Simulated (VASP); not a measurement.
# GW on TiO2 (Rutile)

Aim: the quasiparticle gap of TiO2 (Rutile), and what it costs to get it. The cell is of the rutile type, one of the forms listed for this formula. The start is a cell from a database of measured crystal structures.

Main program and level: VASP 6.6.1; PBE, no spin polarisation; plane waves and PAW (Ti_sv_GW, O_GW), in the first sound run; inputs show where later runs differ.

Most raw output is cut from this account.

**1. The starting structure**

The structure is tetragonal, space group P4_2/mnm (No. 136). The conventional cell has a = 4.592 Å, b = 4.592 Å, c = 2.957 Å, α = 90.00°, β = 90.00°, γ = 90.00°. Nearest to Ti lie 6 O at 1.95 to 1.98 Å. Nearest to O lie 3 Ti at 1.95 to 1.98 Å. Farther neighbours and most contacts between anions are not listed.

As a file:

```xyz
6
Lattice="4.5922 0.0000 0.0000 0.0000 4.5922 0.0000 0.0000 0.0000 2.9574" Properties=species:S:1:pos:R:3 pbc="T T T"
Ti    2.2961    2.2961    1.4787
Ti    0.0000    0.0000    0.0000
O     3.6965    0.8957    1.4787
O     3.1918    3.1918    0.0000
O     0.8957    3.6965    1.4787
O     1.4004    1.4004    0.0000
```

**2. Empty bands**

The next step needs empty bands that the ground-state run didn't converge, so the Hamiltonian is diagonalised exactly for NBANDS bands, in a single step. LOPTICS writes the k-derivatives of the orbitals (WAVEDER), which give the long-wavelength limit of the screening.

File INCAR:

```
SYSTEM = TiO2
PREC = Accurate
ENCUT = 440
ISMEAR = 0
SIGMA = 0.01
LREAL = .FALSE.
GGA = PE
NBANDS = 88
LASPH = .TRUE.
ALGO = Exact
NELM = 1
LWAVE = .TRUE.
LCHARG = .FALSE.
LOPTICS = .TRUE.
NEDOS = 1000
CSHIFT = 0.1
```

File POSCAR:

```
TiO2
1.0
    4.5922000000      0.0000000000      0.0000000000
    0.0000000000      4.5922000000      0.0000000000
    0.0000000000      0.0000000000      2.9574000000
Ti O
2 4
Direct
    0.5000000000      0.5000000000      0.5000000000
    0.0000000000      0.0000000000      0.0000000000
    0.8049600000      0.1950400000      0.5000000000
    0.6950400000      0.6950400000      0.0000000000
    0.1950400000      0.8049600000      0.5000000000
    0.3049600000      0.3049600000      0.0000000000
```

File KPOINTS:

```
Automatic mesh
0
Gamma
4 4 4
0 0 0
```

The projector-augmented-wave data sets are Ti_sv_GW and O_GW (PBE family, release 64).

Started as:

```sh
$ mpirun -np 8 vasp_std
```

It took 18 s on 8 MPI ranks of Intel Xeon Platinum 8375C at 2.90GHz (Ice Lake), shared host; peak memory 1.9 GiB.

The gap is read on the k-mesh alone, so it is an upper bound where the band edges lie off the mesh.

A gap read on the k-mesh alone can miss the band edges.

Numbers from this step:

```yaml
gap_on_the_k_mesh: 1.880 eV
least_direct_gap_on_the_k_mesh: 1.880 eV
```

WAVECAR now holds 88 bands for 48 electrons. Its independent-particle dielectric tensor has xx, yy, zz = 7.6, 7.6, 9.4 on this mesh, which isn't tested for convergence in mesh or bands and lacks local fields.

**3. G0W0, ENCUTGW 70, bands in the sums 88**

This step: G0W0 on PBE, no spin polarisation; plane waves and PAW (Ti_sv_GW, O_GW) (VASP 6.6.1).

One pass of GW corrects the levels to first order, with G and W from the starting orbitals.

File INCAR:

```
SYSTEM = TiO2
PREC = Accurate
ENCUT = 440
ISMEAR = 0
SIGMA = 0.01
LREAL = .FALSE.
GGA = PE
NBANDS = 88
LASPH = .TRUE.
ALGO = EVGW0
NELMGW = 1
ENCUTGW = 70
NOMEGA = 64
PRECFOCK = Fast
NBANDSGW = 32
LWAVE = .FALSE.
LCHARG = .FALSE.
```

POSCAR is that of step 2.

KPOINTS is that of step 2.

Started as:

```sh
$ mpirun -np 8 vasp_std
```

The job ended after 3.1 min (8 MPI ranks; peak memory 1.5 GiB).

Numbers from this step:

* quasiparticle gap on the mesh: 3.549 eV
* smallest direct quasiparticle gap on the mesh: 3.629 eV
* gap of the starting orbitals on the mesh: 1.880 eV

GW takes the gap from 1.880 to 3.549 eV. The value holds for 88 bands, ENCUTGW = 70 eV and this mesh, and isn't shown to be converged in them.

**4. Empty bands**

This step: PBE, no spin polarisation; plane waves and PAW (Ti_sv_GW, O_GW) (VASP 6.6.1).

The empty bands are made again, for the run that follows.

File INCAR:

```
SYSTEM = TiO2
PREC = Accurate
ENCUT = 440
ISMEAR = 0
SIGMA = 0.01
LREAL = .FALSE.
GGA = PE
NBANDS = 112
LASPH = .TRUE.
ALGO = Exact
NELM = 1
LWAVE = .TRUE.
LCHARG = .FALSE.
LOPTICS = .TRUE.
NEDOS = 1000
CSHIFT = 0.1
```

POSCAR is that of step 3.

KPOINTS is that of step 3.

Started as:

```sh
$ mpirun -np 8 vasp_std
```

Run time: 25 s. Hardware: 8 MPI ranks; peak memory 1.9 GiB.

WAVECAR now holds 112 bands for 48 electrons.

**5. G0W0, ENCUTGW 85, bands in the sums 112**

This step: G0W0 on PBE, no spin polarisation; plane waves and PAW (Ti_sv_GW, O_GW) (VASP 6.6.1).

ENCUTGW rises to 85 eV and the bands with it, to about the number of plane waves under that cutoff.

File INCAR:

```
SYSTEM = TiO2
PREC = Accurate
ENCUT = 440
ISMEAR = 0
SIGMA = 0.01
LREAL = .FALSE.
GGA = PE
NBANDS = 112
LASPH = .TRUE.
ALGO = EVGW0
NELMGW = 1
ENCUTGW = 85
NOMEGA = 64
PRECFOCK = Fast
NBANDSGW = 32
LWAVE = .FALSE.
LCHARG = .FALSE.
```

POSCAR is that of step 4.

KPOINTS is that of step 4.

Started as:

```sh
$ mpirun -np 8 vasp_std
```

Elapsed: 3.9 min, on 8 MPI ranks; peak memory 1.6 GiB; 31 min of CPU time.

The gap is now 3.449 eV, -100 meV against the GW run before.

**6. Empty bands**

This step: PBE, no spin polarisation; plane waves and PAW (Ti_sv_GW, O_GW) (VASP 6.6.1).

File INCAR:

```
SYSTEM = TiO2
PREC = Accurate
ENCUT = 440
ISMEAR = 0
SIGMA = 0.01
LREAL = .FALSE.
GGA = PE
NBANDS = 144
LASPH = .TRUE.
ALGO = Exact
NELM = 1
LWAVE = .TRUE.
LCHARG = .FALSE.
LOPTICS = .TRUE.
NEDOS = 1000
CSHIFT = 0.1
```

POSCAR is that of step 5.

KPOINTS is that of step 5.

Started as:

```sh
$ mpirun -np 8 vasp_std
```

Wall time 21 s (8 MPI ranks); peak memory 1.9 GiB; 2.6 min of CPU time.

WAVECAR now holds 144 bands for 48 electrons.

**7. G0W0, ENCUTGW 100, bands in the sums 144**

This step: G0W0 on PBE, no spin polarisation; plane waves and PAW (Ti_sv_GW, O_GW) (VASP 6.6.1).

ENCUTGW rises to 100 eV and the bands with it, to about the number of plane waves under that cutoff.

File INCAR:

```
SYSTEM = TiO2
PREC = Accurate
ENCUT = 440
ISMEAR = 0
SIGMA = 0.01
LREAL = .FALSE.
GGA = PE
NBANDS = 144
LASPH = .TRUE.
ALGO = EVGW0
NELMGW = 1
ENCUTGW = 100
NOMEGA = 64
PRECFOCK = Fast
NBANDSGW = 32
LWAVE = .FALSE.
LCHARG = .FALSE.
```

POSCAR is that of step 6.

KPOINTS is that of step 6.

Started as:

```sh
$ mpirun -np 8 vasp_std
```

It took 5.1 min on 8 MPI ranks; peak memory 1.8 GiB; 41 min of CPU time.

The gap is now 3.396 eV, -52 meV against the GW run before.

**8. Empty bands**

This step: PBE, no spin polarisation; plane waves and PAW (Ti_sv_GW, O_GW) (VASP 6.6.1).

File INCAR:

```
SYSTEM = TiO2
PREC = Accurate
ENCUT = 440
ISMEAR = 0
SIGMA = 0.01
LREAL = .FALSE.
GGA = PE
NBANDS = 192
LASPH = .TRUE.
ALGO = Exact
NELM = 1
LWAVE = .TRUE.
LCHARG = .FALSE.
LOPTICS = .TRUE.
NEDOS = 1000
CSHIFT = 0.1
```

POSCAR is that of step 7.

KPOINTS is that of step 7.

Started as:

```sh
$ mpirun -np 8 vasp_std
```

The job ended after 18 s (8 MPI ranks; peak memory 2 GiB).

WAVECAR now holds 192 bands for 48 electrons.

**9. G0W0, ENCUTGW 120, bands in the sums 192**

This step: G0W0 on PBE, no spin polarisation; plane waves and PAW (Ti_sv_GW, O_GW) (VASP 6.6.1).

ENCUTGW rises to 120 eV and the bands with it, to about the number of plane waves under that cutoff.

File INCAR:

```
SYSTEM = TiO2
PREC = Accurate
ENCUT = 440
ISMEAR = 0
SIGMA = 0.01
LREAL = .FALSE.
GGA = PE
NBANDS = 192
LASPH = .TRUE.
ALGO = EVGW0
NELMGW = 1
ENCUTGW = 120
NOMEGA = 64
PRECFOCK = Fast
NBANDSGW = 32
LWAVE = .FALSE.
LCHARG = .FALSE.
```

POSCAR is that of step 8.

KPOINTS is that of step 8.

Started as:

```sh
$ mpirun -np 8 vasp_std
```

Run time: 5.1 min. Hardware: 8 MPI ranks; peak memory 2 GiB.

The gap is now 3.354 eV, -42 meV against the GW run before.

**10. Empty bands**

This step: PBE, no spin polarisation; plane waves and PAW (Ti_sv_GW, O_GW) (VASP 6.6.1).

File INCAR:

```
SYSTEM = TiO2
PREC = Accurate
ENCUT = 440
ISMEAR = 0
SIGMA = 0.01
LREAL = .FALSE.
GGA = PE
NBANDS = 240
LASPH = .TRUE.
ALGO = Exact
NELM = 1
LWAVE = .TRUE.
LCHARG = .FALSE.
LOPTICS = .TRUE.
NEDOS = 1000
CSHIFT = 0.1
```

POSCAR is that of step 9.

KPOINTS is that of step 9.

Started as:

```sh
$ mpirun -np 8 vasp_std
```

Run time: 19 s. Hardware: 8 MPI ranks; peak memory 2 GiB; 2.4 min of CPU time.

WAVECAR now holds 240 bands for 48 electrons.

**11. G0W0, ENCUTGW 140, bands in the sums 240**

This step: G0W0 on PBE, no spin polarisation; plane waves and PAW (Ti_sv_GW, O_GW) (VASP 6.6.1).

ENCUTGW rises to 140 eV and the bands with it, to about the number of plane waves under that cutoff.

File INCAR:

```
SYSTEM = TiO2
PREC = Accurate
ENCUT = 440
ISMEAR = 0
SIGMA = 0.01
LREAL = .FALSE.
GGA = PE
NBANDS = 240
LASPH = .TRUE.
ALGO = EVGW0
NELMGW = 1
ENCUTGW = 140
NOMEGA = 64
PRECFOCK = Fast
NBANDSGW = 32
LWAVE = .FALSE.
LCHARG = .FALSE.
```

POSCAR is that of step 10.

KPOINTS is that of step 10.

Started as:

```sh
$ mpirun -np 8 vasp_std
```

The job ended after 6.5 min (8 MPI ranks; peak memory 2.4 GiB; 52 min of CPU time).

The gap is now 3.332 eV, -22 meV against the GW run before.

**12. Empty bands**

This step: PBE, no spin polarisation; plane waves and PAW (Ti_sv_GW, O_GW) (VASP 6.6.1).

File INCAR:

```
SYSTEM = TiO2
PREC = Accurate
ENCUT = 440
ISMEAR = 0
SIGMA = 0.01
LREAL = .FALSE.
GGA = PE
NBANDS = 304
LASPH = .TRUE.
ALGO = Exact
NELM = 1
LWAVE = .TRUE.
LCHARG = .FALSE.
LOPTICS = .TRUE.
NEDOS = 1000
CSHIFT = 0.1
```

POSCAR is that of step 11.

KPOINTS is that of step 11.

Started as:

```sh
$ mpirun -np 8 vasp_std
```

Elapsed: 23 s, on 8 MPI ranks; peak memory 2 GiB; 2.8 min of CPU time.

WAVECAR now holds 304 bands for 48 electrons.

**13. G0W0, ENCUTGW 165, bands in the sums 304**

This step: G0W0 on PBE, no spin polarisation; plane waves and PAW (Ti_sv_GW, O_GW) (VASP 6.6.1).

ENCUTGW rises to 165 eV and the bands with it, to about the number of plane waves under that cutoff.

File INCAR:

```
SYSTEM = TiO2
PREC = Accurate
ENCUT = 440
ISMEAR = 0
SIGMA = 0.01
LREAL = .FALSE.
GGA = PE
NBANDS = 304
LASPH = .TRUE.
ALGO = EVGW0
NELMGW = 1
ENCUTGW = 165
NOMEGA = 64
PRECFOCK = Fast
NBANDSGW = 32
LWAVE = .FALSE.
LCHARG = .FALSE.
```

POSCAR is that of step 12.

KPOINTS is that of step 12.

Started as:

```sh
$ mpirun -np 8 vasp_std
```

Run time: 8.7 min. Hardware: 8 MPI ranks; peak memory 2.9 GiB; 69 min of CPU time.

The gap is now 3.324 eV, -8 meV against the GW run before.

**14. Empty bands**

This step: PBE, no spin polarisation; plane waves and PAW (Ti_sv_GW, O_GW) (VASP 6.6.1).

File INCAR:

```
SYSTEM = TiO2
PREC = Accurate
ENCUT = 440
ISMEAR = 0
SIGMA = 0.01
LREAL = .FALSE.
GGA = PE
NBANDS = 376
LASPH = .TRUE.
ALGO = Exact
NELM = 1
LWAVE = .TRUE.
LCHARG = .FALSE.
LOPTICS = .TRUE.
NEDOS = 1000
CSHIFT = 0.1
```

POSCAR is that of step 13.

KPOINTS is that of step 13.

Started as:

```sh
$ mpirun -np 8 vasp_std
```

The job ended after 19 s (8 MPI ranks; peak memory 2 GiB; 2.4 min of CPU time).

WAVECAR now holds 376 bands for 48 electrons.

**15. G0W0, ENCUTGW 190, bands in the sums 376**

This step: G0W0 on PBE, no spin polarisation; plane waves and PAW (Ti_sv_GW, O_GW) (VASP 6.6.1).

ENCUTGW rises to 190 eV and the bands with it, to about the number of plane waves under that cutoff.

File INCAR:

```
SYSTEM = TiO2
PREC = Accurate
ENCUT = 440
ISMEAR = 0
SIGMA = 0.01
LREAL = .FALSE.
GGA = PE
NBANDS = 376
LASPH = .TRUE.
ALGO = EVGW0
NELMGW = 1
ENCUTGW = 190
NOMEGA = 64
PRECFOCK = Fast
NBANDSGW = 32
LWAVE = .FALSE.
LCHARG = .FALSE.
```

POSCAR is that of step 14.

KPOINTS is that of step 14.

Started as:

```sh
$ mpirun -np 8 vasp_std
```

Elapsed: 12 min, on 8 MPI ranks; peak memory 3.6 GiB; 1.6 h of CPU time.

The gap is now 3.318 eV, -6 meV against the GW run before.

**16. Summary**

This step: GW series: G0W0 on PBE; plane waves and PAW (VASP 6.6.1).

No new run; the numbers come from the runs before.

This step gave:

- gap extrapolated to a complete basis: 3.294 eV
- direct gap extrapolated to a complete basis: 3.347 eV

G0W0 on a 4x4x4 mesh; cost is wall time times ranks on a shared host, with the step that makes the empty bands but not the self-consistent start. G0W0 series:

```
response cutoff ENCUTGW (eV)  bands  quasiparticle gap (eV)  direct quasiparticle gap (eV)  cost (core minutes)
                          70     88                   3.549                          3.629                26.91
                          85    112                   3.449                          3.519                34.15
                         100    144                   3.396                          3.469                43.61
                         120    192                   3.354                          3.424                 43.4
                         140    240                   3.333                          3.397                54.25
                         165    304                   3.325                          3.387                72.41
                         190    376                   3.318                          3.378                98.57
```

**17. What came out**

```
G0W0 on PBE, 376 bands, ENCUTGW 190 eV, NOMEGA 64, mesh 4×4×4 : 1.880 → 3.318 eV
G0W0 on PBE, 88 bands, ENCUTGW 70 eV, NOMEGA 64, mesh 4×4×4   : 1.880 → 3.549 eV
gap at a complete basis (linear in ENCUTGW^-3/2)              : 3.29 eV
```

**Reading.** G0W0 gives a quasiparticle gap of 3.318 eV on the mesh, 1.44 eV over the PBE gap on the same mesh. The steps of the series move the gap by -100, -53, -42, -22, -8, -6 meV; the last costs 1.4 times the one before. The last step lies within a tolerance of 30 meV, picked for this account, and the last two together move the gap by -14 meV. Extrapolated from the last three points to a complete basis, the gap is 3.29 eV, -24 meV from the dearest run. The extrapolation removes the error of the response basis alone, at this mesh, ENCUT and data set. Not tabulated here, as repeats of values shown or as unfit to read for their mesh, reference level or band range: eps2 curves (empty bands); eps1 curves and static values (empty bands); gaps (empty bands).

**Rerun on a finer frequency grid**

One setting of the run of step 15 needs a second look, although the log doesn't warn of it: the frequency grid. The input set NOMEGA = 64 and nothing else about the grid, which reaches 406 eV with a spacing of 0.75 eV near 10 eV. Unless CSHIFT is set, fewer frequencies also mean a wider broadening of the response, and a wide broadening shifts the quasiparticle levels.

The rerun takes more frequencies, sets the end of the grid's dense part (OMEGAMAX), and fixes CSHIFT so that grid and broadening can be tested one at a time. After a fresh ground state and empty bands, the GW step runs with these changes:

```diff
-NOMEGA = 64
+NOMEGA = 768
+MAXMEM = 1400
+OMEGAMAX = 30
+CSHIFT = 0.2
```

MAXMEM only caps each rank's memory. One finer run alone wouldn't show convergence, so it is part of a series:

| run | NOMEGA | OMEGAMAX (eV) | CSHIFT (eV) | spacing near 10 eV (eV) | gap (eV) | wall time |
| --- | --- | --- | --- | --- | --- | --- |
| first run | 64 | default | default | 0.75 | 3.318 | 12 min |
| the same again | 64 | default | default | 0.75 | 3.319 | 17 min |
| test | 192 | 30 | 0.4 | 0.31 | 3.183 | 19 min |
| test | 192 | 30 | 0.2 | 0.31 | 3.133 | 18 min |
| test | 384 | 30 | 0.2 | 0.15 | 3.185 | 21 min |
| rerun | 768 | 30 | 0.2 | 0.08 | 3.175 | 29 min |

Doubling the grid from 384 to 768 points moves the gap by 11 meV. Halving the broadening from 0.4 to 0.2 eV moves it by 51 meV. That leaves about 0.05 eV of doubt from the frequency integration. Differences are taken before rounding. The first run was on 8 MPI ranks of Intel Xeon Platinum 8375C at 2.90GHz (Ice Lake), shared host. The new runs used another build of VASP 6.6.1, on 8 MPI ranks of AMD EPYC (Zen 4) in a virtual machine, shared host.

Each of these GW runs was repeated in this way:

| run | first gap (eV) | rerun (eV) | change (eV) | direct gap (eV) | NOMEGA | last doubling (eV) | wall time, on various hosts |
| --- | --- | --- | --- | --- | --- | --- | --- |
| G0W0 on PBE, 88 bands, ENCUTGW 70 eV (step 3) | 3.549 | 3.419 | -0.129 | 3.629 → 3.493 | 64 → 384 | +0.005 | 3.1 min (8 ranks) → 3.3 min (8 ranks) |
| G0W0 on PBE, 112 bands, ENCUTGW 85 eV (step 5) | 3.449 | 3.318 | -0.130 | 3.519 → 3.389 | 64 → 384 | +0.008 | 3.9 min (8 ranks) → 3.3 min (8 ranks) |
| G0W0 on PBE, 144 bands, ENCUTGW 100 eV (step 7) | 3.396 | 3.260 | -0.136 | 3.469 → 3.338 | 64 → 384 | +0.008 | 5.1 min (8 ranks) → 5.2 min (8 ranks) |
| G0W0 on PBE, 192 bands, ENCUTGW 120 eV (step 9) | 3.354 | 3.212 | -0.142 | 3.424 → 3.280 | 64 → 384 | +0.008 | 5.1 min (8 ranks) → 4.4 min (8 ranks) |
| G0W0 on PBE, 240 bands, ENCUTGW 140 eV (step 11) | 3.332 | 3.192 | -0.141 | 3.397 → 3.256 | 64 → 768 | +0.002 | 6.5 min (8 ranks) → 6.2 min (16 ranks) |
| G0W0 on PBE, 304 bands, ENCUTGW 165 eV (step 13) | 3.324 | 3.181 | -0.143 | 3.387 → 3.242 | 64 → 768 | -0.007 | 8.7 min (8 ranks) → 13 min (16 ranks) |
| G0W0 on PBE, 376 bands, ENCUTGW 190 eV (step 15) | 3.318 | 3.175 | -0.144 | 3.378 → 3.236 | 64 → 768 | -0.011 | 12 min (8 ranks) → 29 min (8 ranks) |

The coarse grids put every gap too high, by 0.13 to 0.14 eV. The reruns' values replace them. Differences between these gaps change by up to 0.014 eV. The gap extrapolated in ENCUTGW^(-3/2) (from 3 runs) becomes 3.145 eV in place of 3.294 eV. Any other number above that rests on the quasiparticle levels is still that of the coarse grid. Convergence in the bands, the response cutoff and the k mesh is a separate matter, which this test doesn't settle.

[Lines on the potential files, build, host, timing and source positions are cut from VASP's logs without a mark.]

[Logs are printed without paths, hosts, clocks, repeated set-up lines and the standing remarks that a program may print on its own settings, such as how far it seeks lower states.]

[Hosts, paths, dates, database ids (printed as entryN), source tags and the programs' standing remarks are cut or masked in the printed files.]

[Pressures printed for these runs are not shown converged in the cutoff: they can be off by several GPa and have the wrong sign.]
